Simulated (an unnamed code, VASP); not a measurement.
# Cross-check of InP between VASP and the unnamed code

Wanted: the spread between two codes on one cell, functional and k mesh. The cell is taken from a series of runs on this material, whose earlier steps may have relaxed, scaled, displaced or heated it; both programs get it as it stands.

Method: plane waves, with VASP 6.6.1 beside it; G0W0 gap at PBE0 form with 20 % exact exchange, in the unnamed code.

### Step 1. Set-up

It takes space group F-43m (No. 216, cubic). Conventional cell: a = 5.869 Å, b = 5.869 Å, c = 5.869 Å, α = 90.00°, β = 90.00°, γ = 90.00°. Nearest to In lie 4 P at 2.54 Å. Nearest to P lie 4 In at 2.54 Å. Farther neighbours are not listed.

### Step 2. VASP: G0W0 gap, PBE0 form with 20 % exact exchange

Quasiparticle shifts depend on high empty states and on the cores, so they are the hardest test of two PAW sets.

Lines of VASP's logs that name or quote its potential files are left out.

The run reads the wave functions of an earlier VASP run, which isn't shown here.

File INCAR:

```
SYSTEM = InP
PREC = Accurate
ENCUT = 300
ISMEAR = 0
SIGMA = 0.01
LREAL = .FALSE.
LHFCALC = .TRUE.
AEXX = 0.25
GGA = PE
LASPH = .TRUE.
NBANDS = 224
PRECFOCK = Fast
ALGO = EVGW0
NELMGW = 1
ENCUTGW = 150
NOMEGA = 64
NBANDSGW = 24
LWAVE = .FALSE.
LCHARG = .FALSE.
```

File POSCAR:

```
InP
1.0
    0.0000000000      2.9343500000      2.9343500000
    2.9343500000      0.0000000000      2.9343500000
    2.9343500000      2.9343500000      0.0000000000
In P
1 1
Direct
    0.0000000000      0.0000000000      0.0000000000
    0.2500000000      0.2500000000      0.2500000000
```

File KPOINTS:

```
Automatic mesh
0
Gamma
6 6 6
0 0 0
```

The projector-augmented-wave data sets are In_d_GW and P_GW (PBE family, release 64).

Started as:

```bash
$ mpirun -np 8 vasp_std
```

Numbers of over 12 decimals in the logs are rounded to 6 here.

The log of the run:

```text
[banner, memory and clock lines left out]
running    8 mpi-ranks, on    1 nodes
 distrk:  each k-point on    8 cores,    1 groups
 distr:  one band on    1 cores,    8 groups

 POSCAR found type information on POSCAR InP
 POSCAR found :  2 types and       2 ions
|                                                                             |
|           W    W    AA    RRRRR   N    N  II  N    N   GGGG   !!!           |
|           W    W   A  A   R    R  NN   N  II  NN   N  G    G  !!!           |
|           W    W  A    A  R    R  N N  N  II  N N  N  G       !!!           |
|           W WW W  AAAAAA  RRRRR   N  N N  II  N  N N  G  GGG   !            |
|           WW  WW  A    A  R   R   N   NN  II  N   NN  G    G                |
|           W    W  A    A  R    R  N    N  II  N    N   GGGG   !!!           |
|                                                                             |
|     For optimal performance we recommend to set                             |
|       NCORE = 2 up to number-of-cores-per-socket                            |
|     NCORE specifies how many cores store one orbital (NPAR=cpu/NCORE).      |
|     This setting can greatly improve the performance of VASP for DFT.       |
|     The default, NCORE=1 might be grossly inefficient on modern             |
|     multi-core architectures or massively parallel machines. Do your [...]  |
|     Unfortunately you need to use the default for GW and RPA                |
|     calculations (for HF NCORE is supported but not extensively tested      |
|     yet).                                                                   |
|                                                                             |

|                                                                             |
|           W    W    AA    RRRRR   N    N  II  N    N   GGGG   !!!           |
|           W    W   A  A   R    R  NN   N  II  NN   N  G    G  !!!           |
|           W    W  A    A  R    R  N N  N  II  N N  N  G       !!!           |
|           W WW W  AAAAAA  RRRRR   N  N N  II  N  N N  G  GGG   !            |
|           WW  WW  A    A  R   R   N   NN  II  N   NN  G    G                |
|           W    W  A    A  R    R  N    N  II  N    N   GGGG   !!!           |
|                                                                             |
|     The default for ENCUTGWSOFT is different in this version of VASP.       |
|     please manually set ENCUTGWSOFT =150 in the INCAR file.                 |
|                                                                             |

 LDA part: xc-table for (Slater+PW92), standard interpolation
 found WAVECAR, reading the header
 POSCAR, INCAR and KPOINTS ok, starting setup
 FFT: planning ... GRIDC
 FFT: planning ... GRID_SOFT
 FFT: planning ... GRID
 reading WAVECAR
 the WAVECAR file was read successfully
 initial charge from wavefunction

 The Fermi energy was updated, please check that it is located mid-gap
 values below the HOMO (VB) or above the LUMO (CB) will cause erroneous energies
 E-fermi :   4.1628

 calculate exact exchange contribution
 the WAVEDER file was read successfully
energies w=
    0.000    0.000    0.430    0.000    0.858    0.000    1.285    0.000
    1.709    0.000    2.129    0.000    2.545    0.000    2.956    0.000
    3.362    0.000    3.762    0.000    4.157    0.000    4.546    0.000
    4.930    0.000    5.309    0.000    5.684    0.000    6.053    0.000
    6.419    0.000    6.782    0.000    7.142    0.000    7.500    0.000
    7.856    0.000    8.213    0.000    8.569    0.000    8.926    0.000
    9.286    0.000    9.648    0.000   10.015    0.000   10.386    0.000
   10.764    0.000   11.148    0.000   11.542    0.000   11.946    0.000
   12.362    0.000   12.791    0.000   13.236    0.000   13.699    0.000
   14.182    0.000   14.689    0.000   15.222    0.000   15.786    0.000
   16.384    0.000   17.022    0.000   17.706    0.000   18.442    0.000
   19.240    0.000   20.110    0.000   21.062    0.000   22.114    0.000
   23.283    0.000   24.592    0.000   26.071    0.000   27.758    0.000
   29.702    0.000   31.970    0.000   34.651    0.000   37.872    0.000
   41.814    0.000   46.748    0.000   53.100    0.000   61.574    0.000
   73.430    0.000   91.168    0.000  120.542    0.000  178.418    0.000
 responsefunction array rank=     224
 LDA part: xc-table for (Slater+PW92), standard interpolation

 allocating   8 responsefunctions rank=   224
 shmem allocating  64 responsefunctions rank=   224
 response function shared by NCSHMEM nodes    1
 Doing            8  frequencies on each core in blocks of           64
NQ=   1    0.0000    0.0000    0.0000,
|.........|.........|.........|.........|.........|.........|.........|.........
 performed       1007000 updates of chi_q(r,r)
 total number of BLAS operations        264.17 Gflops
NQ=   2    0.1667    0.0000    0.0000,
|.........|.........|.........|.........|.........|.........|.........|.........
 performed       2746000 updates of chi_q(r,r)
 total number of BLAS operations        848.85 Gflops
NQ=   3    0.3333    0.0000    0.0000,
|.........|.........|.........|.........|.........|.........|.........|.........
 performed       4485000 updates of chi_q(r,r)
 total number of BLAS operations       1433.53 Gflops
NQ=   4    0.5000    0.0000    0.0000,
|.........|.........|.........|.........|.........|.........|.........|.........
 performed       5966000 updates of chi_q(r,r)
 total number of BLAS operations       1956.05 Gflops
NQ=   5    0.1667    0.1667    0.0000,
|.........|.........|.........|.........|.........|.........|.........|.........
 performed       7705000 updates of chi_q(r,r)
 total number of BLAS operations       2523.74 Gflops
NQ=   6    0.3333    0.1667    0.0000,
|.........|.........|.........|.........|.........|.........|.........|.........
 performed      10368000 updates of chi_q(r,r)
 total number of BLAS operations       3499.66 Gflops
NQ=   7    0.5000    0.1667    0.0000,
|.........|.........|.........|.........|.........|.........|.........|.........
 performed      13031000 updates of chi_q(r,r)
 total number of BLAS operations       4503.13 Gflops
NQ=   8   -0.3333    0.1667    0.0000,
|.........|.........|.........|.........|.........|.........|.........|.........
 performed      15694000 updates of chi_q(r,r)
 total number of BLAS operations       5451.87 Gflops
NQ=   9   -0.1667    0.1667    0.0000,
|.........|.........|.........|.........|.........|.........|.........|.........
 performed      18013000 updates of chi_q(r,r)
 total number of BLAS operations       6254.75 Gflops
NQ=  10    0.3333    0.3333    0.0000,
|.........|.........|.........|.........|.........|.........|.........|.........
 performed      19752000 updates of chi_q(r,r)
 total number of BLAS operations       6915.93 Gflops
NQ=  11    0.5000    0.3333    0.0000,
|.........|.........|.........|.........|.........|.........|.........|.........
 performed      22415000 updates of chi_q(r,r)
 total number of BLAS operations       7846.78 Gflops
NQ=  12   -0.3333    0.3333    0.0000,
|.........|.........|.........|.........|.........|.........|.........|.........
 performed      24734000 updates of chi_q(r,r)
 total number of BLAS operations       8744.97 Gflops
NQ=  13    0.5000    0.5000    0.0000,
|.........|.........|.........|.........|.........|.........|.........|.........
 performed      26064000 updates of chi_q(r,r)
 total number of BLAS operations       9269.55 Gflops
NQ=  14    0.5000    0.3333    0.1667,
|.........|.........|.........|.........|.........|.........|.........|.........
 performed      29050000 updates of chi_q(r,r)
 total number of BLAS operations      10323.12 Gflops
NQ=  15   -0.3333    0.3333    0.1667,
|.........|.........|.........|.........|.........|.........|.........|.........
 performed      31864000 updates of chi_q(r,r)
 total number of BLAS operations      11335.01 Gflops
NQ=  16   -0.3333    0.5000    0.1667,
|.........|.........|.........|.........|.........|.........|.........|.........
 performed      34194000 updates of chi_q(r,r)
 total number of BLAS operations      12141.60 Gflops
 resolving degeneracies of screened two electron integrals

 calculate QP shifts <psi_nk| G(iteration)W_0 |psi_nk>: iteration 1
 entering main loop
```

Parts of OUTCAR (step 2):

```text
ion  position               nearest neighbor table
   1  0.000  0.000  0.000-   2 2.54   2 2.54   2 2.54   2 2.54
   2  0.250  0.250  0.250-   1 2.54   1 2.54   1 2.54   1 2.54

  LATTYP: Found a face centered cubic cell.
 ALAT       =     5.8687000000

 Subroutine GETGRP returns: Found 24 space group operations
 (whereof 24 operations were pure point group operations)

The static configuration has the point symmetry T_d .

 Found     16 irreducible k-points:

   k-points           NKPTS =     16   k-points in BZ     NKDIM =    216   number of bands    NBANDS=    224

   dimension x,y,z NGX =    24 NGY =   24 NGZ =   24
   dimension x,y,z NGXF=    48 NGYF=   48 NGZF=   48

   ENCUT  =  300.0 eV  22.05 Ry    4.70 a.u.   5.86  5.86  5.86*2*pi/ulx,y,z

   NELECT =      18.0000    total number of electrons

  energy-cutoff  :      300.00
  volume of cell :       50.53
      direct lattice vectors                 reciprocal lattice vectors
     0.000000000  2.934350000  2.934350000    -0.170395488  0.170395488  0.170395488
     2.934350000  0.000000000  2.934350000     0.170395488 -0.170395488  0.170395488
     2.934350000  2.934350000  0.000000000     0.170395488  0.170395488 -0.170395488

 k-points in reciprocal lattice and weights: Automatic mesh
   0.00000000  0.00000000  0.00000000       0.005
   0.16666667  0.00000000  0.00000000       0.037
   0.33333333  0.00000000  0.00000000       0.037
   0.50000000  0.00000000  0.00000000       0.019
   0.16666667  0.16666667  0.00000000       0.028
   0.33333333  0.16666667  0.00000000       0.111
   0.50000000  0.16666667  0.00000000       0.111
  -0.33333333  0.16666667  0.00000000       0.111
  -0.16666667  0.16666667  0.00000000       0.056
[...]
-0.33333333  0.33333333  0.16666667       0.111
  -0.33333333  0.50000000  0.16666667       0.056

 E-fermi :   4.1628

 QP shifts <psi_nk| G(iteration)W_0 |psi_nk>: iteration 1
 for sc-GW calculations column KS-energies equals QP-energies in previous step
 and V_xc(KS)=  KS-energies - (<T + V_ion + V_H > + <T+V_H+V_ion>^1  + <V_x>^1)
 k-point   1 :       0.0000    0.0000    0.0000
  band No.  KS-energies  QP-energies   sigma(KS)   V_xc(KS)     V^pw_x(r,r')   Z            occupation Imag(sigma)
    ...
      6      -9.6916      -9.0278     -12.3935     -13.3718     -18.2483       0.6785       2.0000       0.7520
      7       3.1170       3.0792     -13.0268     -12.9792     -13.9451       0.7933       2.0000       0.0342
      8       3.1170       3.0792     -13.0268     -12.9792     -13.9451       0.7933       2.0000       0.0342
      9       3.1170       3.0792     -13.0268     -12.9792     -13.9451       0.7933       2.0000       0.0342
     10       5.2087       4.8989     -10.4728     -10.0892      -6.7868       0.8074       0.0000      -0.0145
     11       8.7272       8.4104      -9.5471      -9.1519      -5.4308       0.8017       0.0000      -0.0274
     12       8.7272       8.4104      -9.5471      -9.1519      -5.4308       0.8017       0.0000      -0.0274
     13       8.7272       8.4104      -9.5471      -9.1519      -5.4308       0.8017       0.0000      -0.0274
    ...

 k-point   2 :       0.1667    0.0000    0.0000
  band No.  KS-energies  QP-energies   sigma(KS)   V_xc(KS)     V^pw_x(r,r')   Z            occupation Imag(sigma)
    ...
      6      -9.3527      -8.6975     -12.5267     -13.4779     -18.2733       0.6888       2.0000       0.7338
      7       0.8070       0.8049     -12.3993     -12.3966     -13.7525       0.7777       2.0000       0.0462
      8       2.7862       2.7474     -12.8660     -12.8169     -13.8611       0.7916       2.0000       0.0343
      9       2.7862       2.7474     -12.8660     -12.8169     -13.8611       0.7916       2.0000       0.0343
     10       6.3272       6.0143     -10.3601      -9.9706      -6.5738       0.8031       0.0000      -0.0183
     11       9.1390       8.7734      -9.7617      -9.3005      -5.5230       0.7925       0.0000      -0.0348
     12       9.2052       8.8804      -9.6522      -9.2438      -5.4102       0.7953       0.0000      -0.0304
     13       9.2052       8.8804      -9.6522      -9.2438      -5.4102       0.7953       0.0000      -0.0304
    ...

 k-point   3 :       0.3333    0.0000    0.0000
  band No.  KS-energies  QP-energies   sigma(KS)   V_xc(KS)     V^pw_x(r,r')   Z            occupation Imag(sigma)
    ...
      6      -8.4763      -7.8490     -12.8866     -13.7800     -18.3672       0.7021       2.0000       0.6651
      7      -1.9030      -1.7990     -11.9762     -12.1161     -14.4132       0.7432       2.0000       0.0888
      8       2.2597       2.2225     -12.6940     -12.6468     -13.8484       0.7881       2.0000       0.0348
      9       2.2597       2.2225     -12.6940     -12.6468     -13.8484       0.7881       2.0000       0.0348
     10       6.1860       5.8752      -9.9662      -9.5814      -6.1701       0.8077       0.0000      -0.0170
     11       9.5544       9.2131      -9.4061      -8.9755      -5.1047       0.7925       0.0000      -0.0359
     12       9.5544       9.2131      -9.4061      -8.9755      -5.1047       0.7925       0.0000      -0.0359
     13      11.0570      10.5678      -9.4416      -8.8026      -4.5868       0.7655       0.0000      -0.0730
    ...

 k-point   4 :       0.5000    0.0000    0.0000
  band No.  KS-energies  QP-energies   sigma(KS)   V_xc(KS)     V^pw_x(r,r')   Z            occupation Imag(sigma)
    ...
      6      -7.8252      -7.2140     -13.2602     -14.1215     -18.5665       0.7096       2.0000       0.6074
      7      -3.2065      -3.0361     -11.5543     -11.7885     -14.4849       0.7275       2.0000       0.1439
      8       2.0410       2.0047     -12.6407     -12.5945     -13.8657       0.7859       2.0000       0.0350
      9       2.0410       2.0047     -12.6407     -12.5945     -13.8657       0.7859       2.0000       0.0350
     10       6.0184       5.7091      -9.9529      -9.5703      -6.1942       0.8086       0.0000      -0.0160
     11       9.4744       9.1289      -9.2163      -8.7813      -4.9648       0.7945       0.0000      -0.0364
     12       9.4744       9.1289      -9.2163      -8.7813      -4.9648       0.7945       0.0000      -0.0364
     13      11.8364      11.2376      -8.1216      -7.3399      -3.2145       0.7662       0.0000      -0.0933
    ...

[... 4 further parts left out ...]
```

### Correction: the share of exact exchange, and the frequency grid

The two programs did not start from the same functional. The comparison was meant to have 20 % exact exchange, as the headings say and as the unnamed code was given, but the INCAR of VASP's run of step 2 has AEXX = 0.25. That is a valid input, so VASP had no reason to object, and the first comparison says nothing about the programs. The ground state, the empty bands and the GW step all have to be run again with the right share.

The frequency grid is coarse too. The input set NOMEGA = 64 and nothing else about the grid, which reaches 178 eV with a spacing of 0.37 eV near 10 eV. Unless CSHIFT is set, fewer frequencies also mean a wider broadening of the response, and a wide broadening shifts the quasiparticle levels.

The rerun takes more frequencies, sets the end of the grid's dense part (OMEGAMAX), and fixes CSHIFT so that grid and broadening can be tested one at a time. After a fresh ground state and empty bands, the GW step runs with these changes:

```diff
-AEXX = 0.25
+AEXX = 0.2
-NOMEGA = 64
+NOMEGA = 384
+MAXMEM = 1400
+OMEGAMAX = 30
+CSHIFT = 0.2
```

MAXMEM only caps each rank's memory. Started by `mpirun -np 16 vasp_std`, it gives these band edges in OUTCAR:

```text
 k-point   1 :       0.0000    0.0000    0.0000
  band No.  KS-energies  QP-energies   sigma(KS)   V_xc(KS)     V^pw_x(r,r')   Z            occupation Imag(sigma)
    ...
      9       3.2759       3.1375     -13.0006     -12.8238     -13.9220       0.7829       2.0000       0.0001
     10       5.0711       4.8412     -10.5516     -10.2647      -6.8669       0.8014       0.0000      -0.0563
```

One finer run alone wouldn't show convergence, so it is part of a series:

| run | NOMEGA | OMEGAMAX (eV) | CSHIFT (eV) | spacing near 10 eV (eV) | gap (eV) |
| --- | --- | --- | --- | --- | --- |
| first run | 64 | default | default | 0.37 | 1.820 |
| with AEXX mended | 64 | default | default | 0.36 | 1.709 |
| test | 192 | 30 | 0.4 | 0.29 | 1.714 |
| test | 192 | 30 | 0.2 | 0.29 | 1.702 |
| rerun | 384 | 30 | 0.2 | 0.15 | 1.704 |

Doubling the grid from 192 to 384 points moves the gap by 2 meV. Halving the broadening from 0.4 to 0.2 eV moves it by 12 meV. The rerun is thus converged in the frequency integration to about 0.02 eV. The first run was on 8 MPI ranks of Intel Xeon Platinum 8488C (Sapphire Rapids), shared host. The new runs used another build of VASP 6.6.1, on 16 MPI ranks of AMD EPYC (Zen 4) in a virtual machine, shared host.

The quasiparticle gap on this mesh is 1.70 eV, not 1.82 eV: the first set-up put it 0.12 eV (7 %) too high. The reruns keep the bands, response cutoff and k mesh of the first, so they say nothing about convergence in those.

(Continued in part 2 of 2.)

[Lines on the potential files, build, host, timing and source positions are cut from VASP's logs without a mark.]

[Logs are printed without paths, hosts, clocks, repeated set-up lines and the standing remarks that a program may print on its own settings, such as how far it seeks lower states.]

[Hosts, paths, dates, database ids (printed as entryN), source tags and the programs' standing remarks are cut or masked in the printed files.]
